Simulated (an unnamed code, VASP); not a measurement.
**Te2W: VASP beside the unnamed code**

One calculation is typed for both programs; each brings its own data sets. How far apart do they land? The cell is taken from a series of runs on this material, whose earlier steps may have relaxed, scaled, displaced or heated it; both programs get it as it stands.

Program: the unnamed code. Level of theory: plane waves, with VASP 6.6.1 beside it; LDA. Results are calculated unless marked as measured.

## 1. The structure

The cell holds 3 atoms: 1 W and 2 Te. Cell: a = 3.551 Å, b = 3.551 Å, c = 30.424 Å, α = 90.0°, β = 90.0°, γ = 120.0°. Vacuum lies along c.

Structure file:

```cif
data_structure
_symmetry_space_group_name_H-M 'P 1'
_symmetry_Int_Tables_number 1
_cell_length_a 3.5510
_cell_length_b 3.5510
_cell_length_c 30.4240
_cell_angle_alpha 90.000
_cell_angle_beta 90.000
_cell_angle_gamma 120.000
_cell_volume 332.23
loop_
_atom_site_label
_atom_site_type_symbol
_atom_site_fract_x
_atom_site_fract_y
_atom_site_fract_z
_atom_site_occupancy
W1 W 0.00000 0.00000 0.32869 1
Te2 Te 0.33333 0.66667 0.38739 1
Te3 Te 0.66667 0.33333 0.26998 1
```

## 2. The unnamed code: zone-centre phonons, LDA

The unnamed code runs on its PAW soft_1 files.

Second derivatives magnify differences that forces hide, and they need a tight electronic threshold.

Input file input.yaml:

```yaml
crystal:
  lattice:
    - [3.5509612906, 0.0, 0.0]
    - [-1.7754806453, 3.0752226855, 0.0]
    - [0.0, 0.0, 30.424]
  atoms:
    - { symbol: W, position: [0.0, 0.0, 0.328687878] }
    - { symbol: Te, position: [0.3333333333, 0.6666666667, 0.3873940862] }
    - { symbol: Te, position: [0.6666666667, 0.3333333333, 0.2699816698] }
  periodic: [true, true, false]
kpoints:
  mp_grid: { grid: [15, 15, 1] }
hamiltonian:
  xc: lda
  pseudopotentials: { kind: paw, paw: { folder: soft_1 }, xc_functional: pbe }
scf:
  occupations: { method: methfessel_paxton, width: 0.2 }
output:
  eigenvalues: true
phonons:
  method: dfpt
```

Run with:

```bash
$ dft run input.yaml --threads 4 --pin off --max-ram 16384MiB --backend cpu --events-out ev --progress --plain --runs-dir out
```

Numbers of over 12 decimals in the logs are rounded to 6 here.

The log of the run:

```text
Warning: crystal.symmetry: narrowed to the stabiliser of the run's FFT grids — unitary ops 12 → 6. A phonons.method: dfpt run fills in the rows of the dynamical matrix that it does not solve by its symmetry operations, which is exact only for operations that map its FFT grids onto themselves: filled in by any other, the frequencies could depend on the order in which like atoms are typed, or, by more than the grids' own error, on where the crystal sits among the grids' points. Excluded: 6 operations. The run can therefore solve more perturbations, solve them on more k-points, or both, and cost more. [rest of the remark cut]
Engine: dft, aarch64-unknown-linux-gnu
Pseudopotentials: kind: paw
Pseudopotential: W, paw, valence charge 14, recommended cutoff 420 eV (normal), soft_1/W.paw
Pseudopotential: Te, paw, valence charge 16, recommended cutoff 420 eV (normal), soft_1/Te.paw
Functional definition: SPW92
  exchange = slater_x
  correlation = pw_c
Crystal: 3 atoms, lattice volume = 332.230 Å³
Basis set: ecut = 420 eV, 6407 PW (Γ), exchange–correlation on 48×48×432 points (8 copies of the dense FFT grid, shifted against one another)
Bands: 28, of which v1, the nominal top of the filled ones, is band 23 counted from 1 (22 counted from 0)
Symmetry: 12 space group operations
k-points: 64 of 225 (irreducible under 2 space group operations, time reversal used)
Non-local potential: W, projectors of the file, l = 0: 3, l = 1: 2, l = 2: 2, l = 3: 1
Non-local potential: Te, projectors of the file, l = 0: 2, l = 1: 2, l = 2: 2, l = 3: 1
PAW form: soft (Blöchl's): semilocal exchange-correlation on the pseudo side does not see the compensation charge
PAW frozen core: W, regenerated for the run's functional, and the local potential with it (the file was generated under x = pbe(κ = 0.804, μ = 0.219515), c = pbe(β = 0.066725))
PAW frozen core: Te, regenerated for the run's functional, and the local potential with it (the file was generated under x = pbe(κ = 0.804, μ = 0.219515), c = pbe(β = 0.066725))
PAW one-centre angular grid: W, 590 points (default); XC on 64 Gauss nodes
PAW one-centre angular grid: Te, 590 points (default); XC on 64 Gauss nodes
Initial density: superposition of atomic densities (neutral atoms: chi_scale 0, normalization atom)
Initial wavefunctions: pseudopotential atomic-orbital guess
Functional: x = slater, c = lda
SCF iter   1: F=—  HF=-23785.219774 eV  |F-HF|=—  |Δ(HF+E_count)|=         —  Δρ=1.40e-2  dr2=2.68e0  ethr=3.10e-3  ⟨swp⟩=14.8  Hψ=13751  notcnv=0
preconditioner: auto → LDOS  [insulator: Δε(μ)=0.248 eV  Ē_g=7.622 eV  σ=0.200 eV  W_gap=0.83  n_scr=18 (ndim 8)  ℏωp=8.6 eV  f_vac=0.741  D(μ)=0.30/eV (n_scr^D=2)  ε∞_Penn≈2.3  β→1.0]
SCF iter   2: F=—  HF=-23787.588739 eV  |F-HF|=—  |Δ(HF+E_count)|=    2.37e0  S|Δr|=    0.00e0  Δρ=3.24e-2  dr2=2.34e1  ethr=3.10e-3  ⟨swp⟩=5.3  Hψ=5277  notcnv=0  recentre
SCF iter   3: F=—  HF=-23784.807023 eV  |F-HF|=—  |Δ(HF+E_count)|=    2.78e0  S|Δr|=    0.00e0  Δρ=6.09e-3  dr2=3.65e-1  ethr=3.10e-3  ⟨swp⟩=5.3  Hψ=5345  notcnv=0  defer=11
SCF iter   4: F=—  HF=-23784.727254 eV  |F-HF|=—  |Δ(HF+E_count)|=   7.98e-2  S|Δr|=    0.00e0  Δρ=8.06e-4  dr2=4.96e-3  ethr=7.93e-4  ⟨swp⟩=2.9  Hψ=3337  notcnv=0  defer=8
SCF iter   5: F=—  HF=-23784.724842 eV  |F-HF|=—  |Δ(HF+E_count)|=   2.41e-3  S|Δr|=    0.00e0  Δρ=3.29e-4  dr2=4.77e-4  ethr=1.08e-5  ⟨swp⟩=4.3  Hψ=4473  notcnv=0  defer=8
SCF iter   6: F=—  HF=-23784.724783 eV  |F-HF|=—  |Δ(HF+E_count)|=   5.90e-5  S|Δr|=    0.00e0  Δρ=8.56e-5  dr2=3.16e-5  ethr=1.04e-6  ⟨swp⟩=4.0  Hψ=4160  notcnv=0  defer=8
SCF iter   7: F=—  HF=-23784.724801 eV  |F-HF|=—  |Δ(HF+E_count)|=   1.81e-5  S|Δr|=    0.00e0  Δρ=2.26e-5  dr2=1.38e-6  ethr=6.86e-8  ⟨swp⟩=3.7  Hψ=3927  notcnv=0  defer=8
SCF iter   8: F=—  HF=-23784.724889 eV  |F-HF|=—  |Δ(HF+E_count)|=   8.75e-5  S|Δr|=    0.00e0  Δρ=3.55e-6  dr2=2.62e-8  ethr=3.01e-9  ⟨swp⟩=3.9  Hψ=4130  notcnv=0  defer=8
SCF iter   9: F=—  HF=-23784.724889 eV  |F-HF|=—  |Δ(HF+E_count)|=   5.64e-8  S|Δr|=    0.00e0  Δρ=5.89e-7  dr2=1.58e-9  ethr=5.69e-11  ⟨swp⟩=3.8  Hψ=4473  notcnv=0  defer=8
SCF iter  10: F=—  HF=-23784.724889 eV  |F-HF|=—  |Δ(HF+E_count)|=   1.50e-9  S|Δr|=    0.00e0  Δρ=1.30e-7  dr2=8.42e-11  ethr=3.43e-12  ⟨swp⟩=3.8  Hψ=4417  notcnv=0  defer=8
SCF iter  11: F=-23784.724889 eV  HF=-23784.724889 eV  |F-HF|=1.96e-10  |Δ(HF+E_count)|=   2.91e-9  S|Δr|=    0.00e0  Δρ=3.42e-8  dr2=6.47e-12  ethr=1.00e-12  ⟨swp⟩=17.7  Hψ=14855  notcnv=0
SCF 1 converged in 11 iterations: F = -23784.724889 eV  dr2 = 6.47e-12
  greatest PAW one-centre occupation: 0.999 electrons in one spin orbital (limit 2), on the W atom at site 0 (counted from 0), in its partial waves of l = 0
DFPT response loops at Γ: preconditioner auto → none (partly filled bands, converged f_vac=0.746); β = 0.50; Broyden in place of MSR1
SCF converged after 11 iterations
Stability not checked: this state was not tested for a lower state beside it, because cold or Methfessel-Paxton smearing, or corrected tetrahedra, fill the levels in a way that the test cannot read (fill_not_monotonic; see scf.lower_state_search)
Free energy (F): -23784.724889 eV
Harris-Foulkes:  -23784.724889 eV  (|F-HF|=1.96e-10)
Internal energy: -23784.727198 eV  (E = F + TS)
E sigma→0 (E₀):  -23784.725466 eV
Entropy (-TS):   0.002309 eV (0.770 meV/atom)
Fermi energy:    -4.224961 eV
--- Per-component energies (eV) ---
  E_band       = -1418.353484
  E_kinetic    = 770.863955
  E_local      = -105274.639480  (includes V_loc(G=0)·N_el)
  E_nonlocal   = 125.094292
  E_hartree    = 52181.796860
  E_xc         = -509.424100
  E_vxc        = -436.207296  (∫ρ·V_xc dr)
  E_paw        = -17363.916454  (= ΣΔE_a)
  E_vpaw       = -967.058634  (= ΣTr[D̂ρ^β])
  E_aug_tail   = 0.000285  (compensation charges beyond the density's cutoff)
  E_ewald      = 46283.856911
  E_core_change = 1.640534  (= ΣΔE_core)
  E_smearing   = 0.002309  (= −TS)
  E_closure    = -0.000000  (closes the sum)
  Σ components = -23784.724889   (vs F -23784.724889, Δ=0.00e0)
--- Band table (eV; the first three rows and the last of 64) ---
  k-point 0: bands = [... 19 lower, -7.0711, -5.4433, -5.1409, -5.1409, -3.3985, -3.3985, -0.8834, -0.6069, ... 1 higher]
  k-point 1: bands = [... 19 lower, -6.7541, -5.5206, -5.2890, -5.2692, -3.5841, -3.3110, -1.0799 (-1.0799°), -0.7536, ... 1 higher]
  k-point 2: bands = [... 19 lower, -6.5791, -6.0654, -5.5344, -5.3967, -3.8027, -3.1741, -1.8359, -0.9193, ... 1 higher]
  k-point 63: bands = [... 19 lower, -8.0800, -7.8755, -6.9463, -4.5664, -4.1125, -3.1895, -2.7338, -0.8644, ... 1 higher]
  ° read free of the cell's end (the report's vacuum.weakly_bound_levels)
--- Phonons (Γ-DFPT): 6 representative perturbations + reference, on 64 of 225 k-points (Σ response iterations 26) ---
  ASR residual: 1.003e-4 → 0.000e0 eV/Å²; symmetrization residual: 4.939e-5 eV/Å²
  The last average, over the group as it would stand without the narrowing to the FFT grids, took up to 3.165e-6 eV/Å² of the zone centre's force constants
  ASR residual per site (eV/Å²): 4.58e-5 1.00e-4 9.96e-5
  Γ frequencies (cm⁻¹): 0.00 0.00 0.00 119.37 119.37 143.90 143.90 162.52 218.54
  non-analytic LO–TO correction: not included (Born effective charges unavailable; polar crystals: no LO–TO splitting at Γ)
```

Wall time 1.7 min (4 threads of Arm Neoverse V2, shared host); peak memory 1.9 GiB.

Reading the cycles: dr2 is the Hartree energy of the density residual (eV), the measure of convergence; HF is the Harris–Foulkes estimate of the energy, which meets the free energy F at convergence.

[end of part 1 of 2]

[Lines on the potential files, build, host, timing and source positions are cut from VASP's logs without a mark.]

[Logs are printed without paths, hosts, clocks, repeated set-up lines and the standing remarks that a program may print on its own settings, such as how far it seeks lower states.]

[Hosts, paths, dates, database ids (printed as entryN), source tags and the programs' standing remarks are cut or masked in the printed files.]

[VASP runs that did not converge can be left out without a line of their own.]
